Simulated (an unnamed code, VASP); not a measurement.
## InTe: VASP beside the unnamed code

One calculation is typed for both programs; each brings its own data sets. How far apart do they land? The cell is taken from a series of runs on this material, whose earlier steps may have relaxed, scaled, displaced or heated it; both programs get it as it stands.

Program: the unnamed code. Level of theory: plane waves, with VASP 6.6.1 beside it; PBE. Results are calculated unless marked as measured.

**1. The starting structure**

The cell holds 4 atoms: 2 In and 2 Te. Its edges and angles: a = 4.383 Å, b = 4.318 Å, c = 34.500 Å, α = 90.0°, β = 90.0°, γ = 120.5°. Vacuum lies along c.

**2. The unnamed code: zone-centre phonons, PBE**

The unnamed code runs on its PAW soft_1 files.

Second derivatives magnify differences that forces hide, and they need a tight electronic threshold.

input.yaml reads:

```yaml
crystal:
  lattice:
    - [4.383239342, 0.0, 0.0]
    - [-2.191619671, 3.7200766887, 0.0]
    - [0.0, 0.0, 34.500008]
  atoms:
    - { symbol: In, position: [0.3320928676, 0.6641857352, 0.3597001426] }
    - { symbol: In, position: [0.3320928676, 0.6641857352, 0.2779808689] }
    - { symbol: Te, position: [0.6679071324, 0.3358142648, 0.4004660873] }
    - { symbol: Te, position: [0.6679071324, 0.3358142648, 0.2372149242] }
  periodic: [true, true, false]
kpoints:
  mp_grid: { grid: [9, 9, 1] }
hamiltonian:
  xc: pbe
  pseudopotentials: { kind: paw, paw: { folder: soft_1 } }
scf:
  occupations: { method: fixed }
output:
  eigenvalues: true
phonons:
  method: dfpt
```

Started as:

```sh
> dft run input.yaml --threads 4 --pin off --max-ram 16384MiB --backend cpu --events-out ev --progress --plain --runs-dir out
```

Numbers of over 12 decimals in the logs are rounded to 6 here.

What it wrote:

```text
Warning: crystal.symmetry: narrowed to the stabiliser of the run's FFT grids — unitary ops 4 → 2. A phonons.method: dfpt run fills in the rows of the dynamical matrix that it does not solve by its symmetry operations, which is exact only for operations that map its FFT grids onto themselves: filled in by any other, the frequencies could depend on the order in which like atoms are typed, or, by more than the grids' own error, on where the crystal sits among the grids' points. Excluded: 2 operations. The run can therefore solve more perturbations, solve them on more k-points, or both, and cost more. [rest of the remark cut]
Engine: dft, x86_64-unknown-linux-gnu
Pseudopotentials: kind: paw
Pseudopotential: In, paw, valence charge 13, recommended cutoff 420 eV (normal), soft_1/In.paw
Pseudopotential: Te, paw, valence charge 16, recommended cutoff 420 eV (normal), soft_1/Te.paw
Functional definition: PBE
  parameter kappa = 0.804
  parameter beta = 0.066725
  exchange = pbe_x(kappa = kappa, mu = beta*pi^2/3)
  correlation = pbe_c(beta = beta)
Crystal: 4 atoms, lattice volume = 562.557 Å³
Basis set: ecut = 420 eV, 11009 PW (Γ), exchange–correlation on 60×60×480 points (8 copies of the dense FFT grid, shifted against one another)
Bands: 35, of which v1, the nominal top of the filled ones, is band 29 counted from 1 (28 counted from 0)
Symmetry: 4 space group operations
k-points: 25 of 81 (irreducible under 2 space group operations, time reversal used)
Non-local potential: In, projectors of the file, l = 0: 2, l = 1: 2, l = 2: 2, l = 3: 1
Non-local potential: Te, projectors of the file, l = 0: 2, l = 1: 2, l = 2: 2, l = 3: 1
PAW form: soft (Blöchl's): semilocal exchange-correlation on the pseudo side does not see the compensation charge
PAW one-centre angular grid: In, 590 points (default); XC on 64 Gauss nodes
PAW one-centre angular grid: Te, 590 points (default); XC on 64 Gauss nodes
Initial density: superposition of atomic densities (neutral atoms: chi_scale 0, normalization atom)
Initial wavefunctions: pseudopotential atomic-orbital guess
Functional: x = pbe(κ = 0.804, μ = 0.219515), c = pbe(β = 0.066725)
iter 1 solved again at ethr=1.59e-3 eV; its pass at ethr=3.10e-3 eV (dr2=9.21e-1 eV) is discarded
SCF iter   1: F=—  HF=-25157.460819 eV  |F-HF|=—  |Δ(HF+E_count)|=         —  Δρ=1.04e-2  dr2=9.20e-1  ethr=1.59e-3  ⟨swp⟩=1.5  Hψ=4748  notcnv=0  defer=98
preconditioner: auto → Resta (q_TF=auto, 1.868 Å⁻¹)  ε∞=1.6  [insulator: Δε(μ)=1.535 eV  Ē_g=12.869 eV  n_scr=74 (ndim 8)  ℏωp=9.7 eV  f_vac=0.717  ε∞_Penn≈1.6  vacuum switching on, ρ_ref=1.2e-2 e/Å³]
SCF iter   2: F=—  HF=-25157.316161 eV  |F-HF|=—  |Δ(HF+E_count)|=   1.45e-1  Δρ=5.72e-3  dr2=3.02e-1  ethr=1.59e-3  ⟨swp⟩=3.9  Hψ=1547  notcnv=0  defer=100
SCF iter   3: F=—  HF=-25157.320511 eV  |F-HF|=—  |Δ(HF+E_count)|=   4.35e-3  Δρ=3.13e-3  dr2=2.27e-1  ethr=5.21e-4  ⟨swp⟩=4.0  Hψ=1805  notcnv=0  defer=100
SCF iter   4: F=—  HF=-25157.287351 eV  |F-HF|=—  |Δ(HF+E_count)|=   3.32e-2  Δρ=9.31e-4  dr2=3.93e-3  ethr=3.91e-4  ⟨swp⟩=3.0  Hψ=1081  notcnv=0  defer=100
SCF iter   5: F=—  HF=-25157.289829 eV  |F-HF|=—  |Δ(HF+E_count)|=   2.48e-3  Δρ=3.55e-4  dr2=9.00e-4  ethr=6.78e-6  ⟨swp⟩=3.4  Hψ=2085  notcnv=0  defer=100
SCF iter   6: F=—  HF=-25157.289738 eV  |F-HF|=—  |Δ(HF+E_count)|=   9.15e-5  Δρ=1.60e-4  dr2=9.78e-5  ethr=1.55e-6  ⟨swp⟩=2.3  Hψ=1436  notcnv=0  defer=100
SCF iter   7: F=—  HF=-25157.289799 eV  |F-HF|=—  |Δ(HF+E_count)|=   6.13e-5  Δρ=3.99e-5  dr2=1.64e-5  ethr=1.69e-7  ⟨swp⟩=3.4  Hψ=1927  notcnv=0  defer=100
SCF iter   8: F=—  HF=-25157.289793 eV  |F-HF|=—  |Δ(HF+E_count)|=   6.15e-6  Δρ=1.41e-5  dr2=2.03e-6  ethr=2.82e-8  ⟨swp⟩=3.2  Hψ=1804  notcnv=0  defer=99
SCF iter   9: F=—  HF=-25157.289889 eV  |F-HF|=—  |Δ(HF+E_count)|=   9.59e-5  Δρ=2.71e-6  dr2=4.09e-8  ethr=3.49e-9  ⟨swp⟩=2.6  Hψ=1438  notcnv=0  defer=98
SCF iter  10: F=—  HF=-25157.289889 eV  |F-HF|=—  |Δ(HF+E_count)|=   3.46e-9  Δρ=8.40e-7  dr2=4.78e-9  ethr=7.05e-11  ⟨swp⟩=3.2  Hψ=2118  notcnv=0  defer=98
SCF iter  11: F=-25157.289889 eV  HF=-25157.289889 eV  |F-HF|=4.37e-11  |Δ(HF+E_count)|=  2.73e-10  Δρ=1.09e-7  dr2=5.49e-11  ethr=1.00e-12  ⟨swp⟩=27.6  Hψ=9972  notcnv=0
SCF 1 converged in 11 iterations: F = -25157.289889 eV  dr2 = 5.49e-11
  greatest PAW one-centre occupation: 0.998 electrons in one spin orbital (limit 2), on the Te atom at site 3 (counted from 0), in its partial waves of l = 2
DFPT response loops at Γ: preconditioner auto → none (the input reference at scf.mixing.eps_inf says where Resta's filter doesn't serve); β = 0.50; Broyden in place of MSR1
SCF converged after 11 iterations
Free energy (F): -25157.289889 eV
Harris-Foulkes:  -25157.289889 eV  (|F-HF|=4.37e-11)
Internal energy: -25157.289889 eV  (E = F + TS)
E sigma→0 (E₀):  -25157.289889 eV
Fermi energy:    -5.448897 eV
--- Per-component energies (eV) ---
  E_band       = -1384.920593
  E_kinetic    = 778.786378
  E_local      = -116842.474647  (includes V_loc(G=0)·N_el)
  E_nonlocal   = 786.237195
  E_hartree    = 57810.345966
  E_xc         = -528.916878
  E_vxc        = -379.936248  (∫ρ·V_xc dr)
  E_paw        = -17762.011607  (= ΣΔE_a)
  E_vpaw       = -1348.225196  (= ΣTr[D̂ρ^β])
  E_aug_tail   = 0.000491  (compensation charges beyond the density's cutoff)
  E_ewald      = 50600.743213
  E_smearing   = -0.000000  (= −TS)
  E_closure    = -0.000000  (closes the sum)
  Σ components = -25157.289889   (vs F -25157.289889, Δ=0.00e0)
--- Band table (eV; the first three rows and the last of 25) ---
  k-point 0: bands = [... 25 lower, -5.6964, -5.6873, -5.5839, -5.5032, -3.9318, -3.0529, -1.5954 (-1.5954°), -1.5010 (-1.5010°), ... 2 higher]
  k-point 1: bands = [... 25 lower, -6.2509, -5.9757, -5.8467, -5.4489, -3.4030, -2.6101, -1.7803 (-1.7803°), -1.4313 (-1.4313°), ... 2 higher]
  k-point 2: bands = [... 25 lower, -6.9400, -6.3440, -6.1783, -5.5393, -3.1776, -3.0102, -1.2698 (-1.2698°), -1.1833 (-1.1833°), ... 2 higher]
  k-point 24: bands = [... 25 lower, -7.5414, -7.2548, -6.8098, -6.0180, -2.9788, -2.6057, -1.8585, -0.6379, ... 2 higher]
  ° read free of the cell's end (the report's vacuum.weakly_bound_levels)
--- Phonons (Γ-DFPT): 12 representative perturbations + reference, on 25 of 81 k-points (Σ response iterations 48) ---
  ASR residual: 7.733e-5 → 0.000e0 eV/Å²; symmetrization residual: 5.684e-5 eV/Å²
  The last average, over the group as it would stand without the narrowing to the FFT grids, took up to 1.248e-5 eV/Å² of the zone centre's force constants
  ASR residual per site (eV/Å²): 7.05e-5 7.73e-5 5.39e-5 6.15e-5
  Γ frequencies (cm⁻¹): 0.00 0.00 0.00 31.03 31.48 80.44 131.82 132.63 136.31 136.80 156.04 196.80
  non-analytic LO–TO correction: not included (Born effective charges unavailable; polar crystals: no LO–TO splitting at Γ)
```

It took 2.2 min on 4 threads of Intel Xeon Platinum 8488C (Sapphire Rapids), shared host; peak memory 2.2 GiB.

**3. VASP: zone-centre phonons, PBE**

The same cell, functional and mesh now go to VASP, with its own data sets.

Lines of VASP's logs that name or quote its potential files are left out.

INCAR reads:

```
SYSTEM = InTe
PREC = Accurate
ENCUT = 500
EDIFF = 1E-08
NELM = 120
ISMEAR = 0
SIGMA = 0.01
LREAL = .FALSE.
ALGO = Normal
GGA = PE
NBANDS = 25
LORBIT = 11
LWAVE = .FALSE.
LCHARG = .FALSE.
ISIF = 2
LDIPOL = .TRUE.
IDIPOL = 3
DIPOL = 0.5 0.5 0.319
LVHAR = .TRUE.
IBRION = 8
LASPH = .TRUE.
GGA_COMPAT = .FALSE.
EFERMI = MIDGAP
NELMDL = -8
KPAR = 2
```

POSCAR reads:

```
InTe
1.0
    4.3832393420      0.0000000000      0.0000000000
   -2.1916196710      3.7200766887      0.0000000000
    0.0000000000      0.0000000000     34.5000080000
In Te
2 2
Direct
    0.3320928676      0.6641857352      0.3597001426
    0.3320928676      0.6641857352      0.2779808689
    0.6679071324      0.3358142648      0.4004660873
    0.6679071324      0.3358142648      0.2372149242
```

KPOINTS reads:

```
Automatic mesh
0
Gamma
9 9 1
0 0 0
```

The projector-augmented-wave data sets are In_d and Te (PBE family, release 64).

Started as:

```sh
> mpirun -np 2 vasp_std
```

What it wrote:

```text
[banner, memory and clock lines left out]
running    2 mpi-ranks, on    1 nodes
 distrk:  each k-point on    1 cores,    2 groups
 distr:  one band on    1 cores,    1 groups

 POSCAR found type information on POSCAR InTe
 POSCAR found :  2 types and       4 ions
 LDA part: xc-table for (Slater+PW92), standard interpolation
 POSCAR, INCAR and KPOINTS ok, starting setup
 FFT: planning ... GRIDC
 FFT: planning ... GRID_SOFT
 FFT: planning ... GRID
 WAVECAR not read
 entering main loop
       N       E                     dE             d eps       ncg     rms          rms(c)
DAV:   1     0.277239609219E+03    0.27724E+03   -0.13850E+04  1442   0.108E+03
DAV:   2     0.126146881641E+02   -0.26462E+03   -0.26125E+03  1492   0.271E+02
DAV:   3    -0.120241251411E+02   -0.24639E+02   -0.24551E+02  1623   0.108E+02
DAV:   4    -0.129289009962E+02   -0.90478E+00   -0.90430E+00  1693   0.249E+01
DAV:   5    -0.129521286786E+02   -0.23228E-01   -0.23227E-01  1970   0.366E+00
DAV:   6    -0.129528217370E+02   -0.69306E-03   -0.69305E-03  1898   0.515E-01
DAV:   7    -0.129528447807E+02   -0.23044E-04   -0.23044E-04  1971   0.917E-02
DAV:   8    -0.129528458790E+02   -0.10983E-05   -0.10979E-05  1915   0.178E-02    0.722E+00
DAV:   9    -0.127723737524E+02    0.18047E+00   -0.39589E-01  1625   0.772E+00    0.466E+00
DAV:  10    -0.127598015399E+02    0.12572E-01   -0.30291E-01  1872   0.397E+00    0.106E+00
DAV:  11    -0.127543127642E+02    0.54888E-02   -0.27077E-02  1663   0.182E+00    0.730E-01
DAV:  12    -0.127544995073E+02   -0.18674E-03   -0.38533E-03  1675   0.379E-01    0.258E-01
DAV:  13    -0.127547187448E+02   -0.21924E-03   -0.48076E-04  1628   0.140E-01    0.556E-02
DAV:  14    -0.127548086668E+02   -0.89922E-04   -0.15251E-04  1482   0.629E-02    0.342E-02
[...]
DAV:  24    -0.127550915915E+02   -0.56894E-06   -0.20317E-08  1175   0.475E-04    0.162E-04
DAV:  25    -0.127550922692E+02   -0.67771E-06   -0.48583E-09  1042   0.214E-04    0.611E-05
DAV:  26    -0.127550927790E+02   -0.50980E-06   -0.48438E-09  1016   0.169E-04    0.135E-04
DAV:  27    -0.127550929810E+02   -0.20199E-06    0.25646E-10  1053   0.131E-04    0.471E-05
DAV:  28    -0.127550930166E+02   -0.35654E-07    0.24978E-09  1107   0.596E-05    0.464E-05
DAV:  29    -0.127550930296E+02   -0.12941E-07    0.26607E-09   845   0.363E-05    0.164E-05
DAV:  30    -0.127550930397E+02   -0.10084E-07    0.26851E-09   906   0.302E-05    0.724E-06
DAV:  31    -0.127550930421E+02   -0.24788E-08    0.27015E-09   842   0.221E-05
   1 F= -.12755093E+02 E0= -.12755093E+02  d E =0.000000E+00
 Linear response reoptimize wavefunctions to high precision
DAV:   1    -0.127550930440E+02   -0.18845E-08    0.27022E-09   931   0.147E-05
DAV:   2    -0.127550930440E+02    0.23647E-10    0.26989E-09   732   0.895E-06
DAV:   3    -0.127550930441E+02   -0.90949E-10    0.26956E-09   693   0.604E-06
 Linear response DOF=           6
 Linear response progress:
  Degree of freedom:   1/  6
       N       E                     dE             d eps       ncg     rms          rms(c)
RMM:   1    -0.232087889677E+00   -0.23209E+00   -0.12855E-01  2961   0.413E+00
RMM:   2    -0.234508563662E+00   -0.24207E-02   -0.15115E-02  3404   0.885E-01    0.940E-02
RMM:   3    -0.234542845083E+00   -0.34281E-04   -0.17963E-03  3706   0.285E-01    0.428E-02
RMM:   4    -0.234410112494E+00    0.13273E-03   -0.17053E-04  3838   0.991E-02    0.272E-02
RMM:   5    -0.234382147276E+00    0.27965E-04   -0.26956E-05  3814   0.368E-02    0.528E-03
RMM:   6    -0.234368643515E+00    0.13504E-04   -0.38649E-06  4011   0.142E-02    0.175E-03
RMM:   7    -0.234366766315E+00    0.18772E-05   -0.42501E-07  3981   0.502E-03    0.846E-04
RMM:   8    -0.234364142010E+00    0.26243E-05    0.38223E-07  3911   0.233E-03    0.218E-04
RMM:   9    -0.234363952161E+00    0.18985E-06    0.21707E-07  4320   0.100E-03    0.180E-04
RMM:  10    -0.234363831996E+00    0.12016E-06    0.16640E-07  4206   0.505E-04    0.137E-04
RMM:  11    -0.234363921538E+00   -0.89542E-07    0.65724E-08  4065   0.276E-04    0.571E-05
RMM:  12    -0.234364029567E+00   -0.10803E-06    0.69660E-08  4103   0.161E-04    0.398E-05
[...]
RMM:   9    -0.234160271040E+00   -0.85793E-06   -0.63869E-07  2497   0.109E-03    0.274E-04
RMM:  10    -0.234160253555E+00    0.17484E-07   -0.22979E-07  2746   0.551E-04    0.323E-04
RMM:  11    -0.234160288642E+00   -0.35087E-07   -0.60810E-08  2435   0.286E-04    0.403E-04
RMM:  12    -0.234160195755E+00    0.92888E-07   -0.13485E-07  2592   0.169E-04    0.494E-04
RMM:  13    -0.234160508221E+00   -0.31247E-06   -0.29164E-08  2139   0.144E-04    0.159E-04
RMM:  14    -0.234161051523E+00   -0.54330E-06   -0.48978E-08  2438   0.213E-04    0.114E-03
RMM:  15    -0.234160547488E+00    0.50404E-06    0.22113E-09  2049   0.104E-04    0.598E-04
RMM:  16    -0.234160156669E+00    0.39082E-06   -0.20969E-08  2258   0.925E-05    0.136E-04
RMM:  17    -0.234160097172E+00    0.59496E-07   -0.19510E-08  2447   0.433E-05    0.430E-05
RMM:  18    -0.234160109254E+00   -0.12082E-07   -0.72723E-09  2445   0.254E-05    0.465E-05
RMM:  19    -0.234160112196E+00   -0.29416E-08   -0.56273E-09  2399   0.203E-05    0.308E-05
 first order change of Fermi-energy  -0.83649E-02
 force on displaced ion       1 direction 2 :  -0.000  -4.111  -0.072
 Linear response progress:
[...]
RMM:  13    -0.245276242944E+00   -0.86038E-05   -0.16054E-06  2334   0.324E-03    0.467E-03
RMM:  14    -0.245274623419E+00    0.16195E-05    0.72364E-07  2213   0.156E-03    0.264E-03
[...]
RMM:  20    -0.245281474394E+00    0.41337E-08    0.11549E-07  2367   0.240E-04    0.409E-05
RMM:  21    -0.245281463051E+00    0.11344E-07    0.61482E-08  2434   0.117E-04    0.645E-05
RMM:  22    -0.245281329435E+00    0.13362E-06    0.22011E-08  2272   0.812E-05    0.598E-05
RMM:  23    -0.245281168028E+00    0.16141E-06    0.34539E-08  2448   0.668E-05    0.225E-05
RMM:  24    -0.245281054425E+00    0.11360E-06    0.18143E-08  2426   0.480E-05    0.106E-05
RMM:  25    -0.245281007140E+00    0.47285E-07    0.17848E-08  2469   0.318E-05    0.448E-06
RMM:  26    -0.245280988781E+00    0.18359E-07    0.13065E-08  2512   0.245E-05    0.482E-06
RMM:  27    -0.245280981216E+00    0.75648E-08    0.49377E-09  2347   0.214E-05    0.408E-06
 first order change of Fermi-energy   0.41253E+00
 force on displaced ion       1 direction 3 :  -0.000  -0.075  -5.931
 Linear response progress:
  Degree of freedom:   4/  6
       N       E                     dE             d eps       ncg     rms          rms(c)
RMM:   1    -0.471899809435E-01   -0.47190E-01    0.56857E-02  3946   0.103E+00
RMM:   2    -0.453711562841E-01    0.18188E-02    0.71760E-04  3387   0.409E-01    0.956E-02
RMM:   3    -0.459882823474E-01   -0.61713E-03   -0.12718E-03  3915   0.151E-01    0.429E-02
[... 8 lines left out ...]
RMM:  12    -0.461565895161E-01    0.58781E-07    0.12799E-07  3807   0.858E-05    0.495E-04
RMM:  13    -0.461565364250E-01    0.53091E-07   -0.12803E-07  3388   0.585E-05    0.114E-04
RMM:  14    -0.461565477025E-01   -0.11278E-07   -0.91514E-08  4017   0.297E-05    0.979E-06
RMM:  15    -0.461565684080E-01   -0.20705E-07   -0.65611E-08  3793   0.166E-05    0.205E-05
RMM:  16    -0.461565728717E-01   -0.44637E-08    0.79612E-09  3367   0.110E-05    0.886E-06
 first order change of Fermi-energy  -0.12757E-03
 force on displaced ion       3 direction 1 :  -4.183  -0.003   0.001
 Linear response progress:
  Degree of freedom:   5/  6
       N       E                     dE             d eps       ncg     rms          rms(c)
RMM:   1    -0.468990578749E-01   -0.46899E-01    0.55819E-02  2381   0.102E+00
RMM:   2    -0.451429792241E-01    0.17561E-02    0.64874E-04  2072   0.408E-01    0.951E-02
RMM:   3    -0.457504148050E-01   -0.60744E-03   -0.12739E-03  2377   0.151E-01    0.419E-02
RMM:   4    -0.458552163213E-01   -0.10480E-03   -0.10564E-04  2353   0.559E-02    0.260E-02
RMM:   5    -0.459155123603E-01   -0.60296E-04   -0.13603E-05  2313   0.223E-02    0.723E-03
RMM:   6    -0.459188063683E-01   -0.32940E-05   -0.19814E-06  2319   0.739E-03    0.328E-03
RMM:   7    -0.459149812965E-01    0.38251E-05   -0.31982E-07  2272   0.315E-03    0.485E-04
RMM:   8    -0.459163183423E-01   -0.13370E-05   -0.33384E-08  2449   0.101E-03    0.570E-04
RMM:   9    -0.459164059696E-01   -0.87627E-07    0.17961E-07  2583   0.359E-04    0.536E-04
RMM:  10    -0.459163597200E-01    0.46250E-07    0.72495E-08  1933   0.250E-04    0.207E-04
RMM:  11    -0.459166589459E-01   -0.29923E-06    0.69563E-09  2235   0.107E-04    0.804E-05
RMM:  12    -0.459166607072E-01   -0.17614E-08    0.22031E-08  2584   0.466E-05    0.607E-05
 first order change of Fermi-energy   0.77839E-02
 force on displaced ion       3 direction 2 :  -0.000  -4.206  -0.079
 Linear response progress:
  Degree of freedom:   6/  6
       N       E                     dE             d eps       ncg     rms          rms(c)
RMM:   1    -0.122458314795E+00   -0.12246E+00   -0.77458E-02  2673   0.490E+00
RMM:   2    -0.797115348448E-01    0.42747E-01   -0.17156E-01  2069   0.278E+00    0.252E-01
RMM:   3    -0.661905753253E-01    0.13521E-01   -0.85561E-03  2047   0.102E+00    0.800E-02
RMM:   4    -0.660590864790E-01    0.13149E-03   -0.95007E-04  1978   0.297E-01    0.456E-02
RMM:   5    -0.660717372957E-01   -0.12651E-04   -0.28421E-04  2379   0.102E-01    0.436E-02
RMM:   6    -0.660862258916E-01   -0.14489E-04   -0.77402E-05  2097   0.513E-02    0.346E-02
RMM:   7    -0.661234540586E-01   -0.37228E-04   -0.44705E-05  2313   0.176E-02    0.128E-02
RMM:   8    -0.661600065278E-01   -0.36552E-04   -0.14620E-05  2305   0.239E-02    0.820E-03
RMM:   9    -0.661728980202E-01   -0.12891E-04   -0.10159E-05  2117   0.698E-03    0.102E-02
RMM:  10    -0.662173759033E-01   -0.44478E-04   -0.71797E-06  2197   0.568E-03    0.917E-03
RMM:  11    -0.662119170340E-01    0.54589E-05   -0.55877E-06  2036   0.395E-03    0.140E-03
RMM:  12    -0.662135330691E-01   -0.16160E-05   -0.14113E-06  2279   0.184E-03    0.154E-03
RMM:  13    -0.662267485473E-01   -0.13215E-04    0.83843E-08  2124   0.213E-03    0.990E-04
RMM:  14    -0.662434005925E-01   -0.16652E-04   -0.16112E-06  2124   0.152E-03    0.801E-04
[...]
RMM:  21    -0.662489386760E-01    0.42098E-06    0.24216E-07  2111   0.120E-04    0.179E-04
RMM:  22    -0.662488079024E-01    0.13077E-06    0.10857E-07  2265   0.874E-05    0.530E-05
RMM:  23    -0.662485977473E-01    0.21016E-06    0.66840E-08  2119   0.913E-05    0.323E-05
RMM:  24    -0.662483908319E-01    0.20692E-06    0.69122E-08  2324   0.527E-05    0.188E-05
RMM:  25    -0.662483650923E-01    0.25740E-07    0.33440E-08  2315   0.222E-05    0.122E-05
RMM:  26    -0.662482844609E-01    0.80631E-07    0.39942E-08  2361   0.242E-05    0.453E-06
RMM:  27    -0.662482628833E-01    0.21578E-07    0.17439E-08  2386   0.178E-05    0.337E-06
RMM:  28    -0.662482566237E-01    0.62595E-08    0.40535E-08  2139   0.143E-05    0.218E-06
 first order change of Fermi-energy  -0.26575E+00
 force on displaced ion       3 direction 3 :   0.000  -0.090  -7.219
 Linear response finished
```

**Correction: the dipole correction in a response run**

The input of VASP's phonon run in step 3 combines linear response (IBRION = 8) with the dipole correction (LDIPOL). VASP doesn't warn of that, but in this version the combination can spoil the modes that move atoms along the normal. The modes show it: a free slab can be moved in any direction at no cost, so three of them must be zero, yet only two lie within 10 cm⁻¹ of zero.

The rerun leaves the dipole correction out. Changes to INCAR:

```diff
-LDIPOL = .TRUE.
-IDIPOL = 3
-DIPOL = 0.5 0.5 0.319
-LVHAR = .TRUE.
-KPAR = 2
+KPAR = 8
```

KPAR shares the k points among the ranks. Before and after:

| run | LDIPOL |
| --- | --- |
| first run | on |
| rerun | off |
| finite displacements | on |

The modes in cm⁻¹, with imaginary ones negative and each column sorted, so that a row need not be the same vibration throughout:

| no. | first run | rerun | finite displacements | unnamed code, unchanged |
| --- | --- | --- | --- | --- |
| 1 | -88.1 | -0.3 | -0.3 | 0.0 |
| 2 | -0.1 | -0.1 | -0.1 | 0.0 |
| 3 | 0.0 | 0.0 | 0.0 | 0.0 |
| 4 | 31.1 | 31.2 | 31.1 | 31.0 |
| 5 | 31.5 | 31.5 | 31.5 | 31.5 |
| 6 | 80.6 | 80.5 | 80.5 | 80.4 |
| 7 | 132.0 | 132.0 | 132.0 | 131.8 |
| 8 | 132.8 | 132.9 | 132.8 | 132.6 |
| 9 | 136.5 | 136.5 | 136.5 | 136.3 |
| 10 | 137.0 | 137.0 | 137.0 | 136.8 |
| 11 | 146.2 | 156.2 | 156.3 | 156.0 |
| 12 | 196.9 | 197.1 | 197.0 | 196.8 |

Finite displacements (IBRION = 6) are an independent check, and do work with the dipole correction. Row by row, the rerun and that check differ by at most 0.2 cm⁻¹. The first run was on 2 MPI ranks of Intel Xeon Platinum 8488C (Sapphire Rapids), shared host. The new runs used another build of VASP 6.6.1, on 8 MPI ranks of AMD EPYC (Zen 3) in a virtual machine, shared host.

Row by row, the first run and the rerun differ most at no. 1 (-88.1 against -0.3 cm⁻¹) and no. 11 (146.2 against 156.2 cm⁻¹). Row by row, the rerun and the unnamed code differ by at most 0.3 cm⁻¹. These values supersede the first ones. Other numbers and conclusions above still rest on the first settings, and may be off too.

[end of part 1 of 2]

[Lines on the potential files, build, host, timing and source positions are cut from VASP's logs without a mark.]

[Logs are printed without paths, hosts, clocks, repeated set-up lines and the standing remarks that a program may print on its own settings, such as how far it seeks lower states.]

[Hosts, paths, dates, database ids (printed as entryN), source tags and the programs' standing remarks are cut or masked in the printed files.]

[VASP runs that did not converge can be left out without a line of their own.]
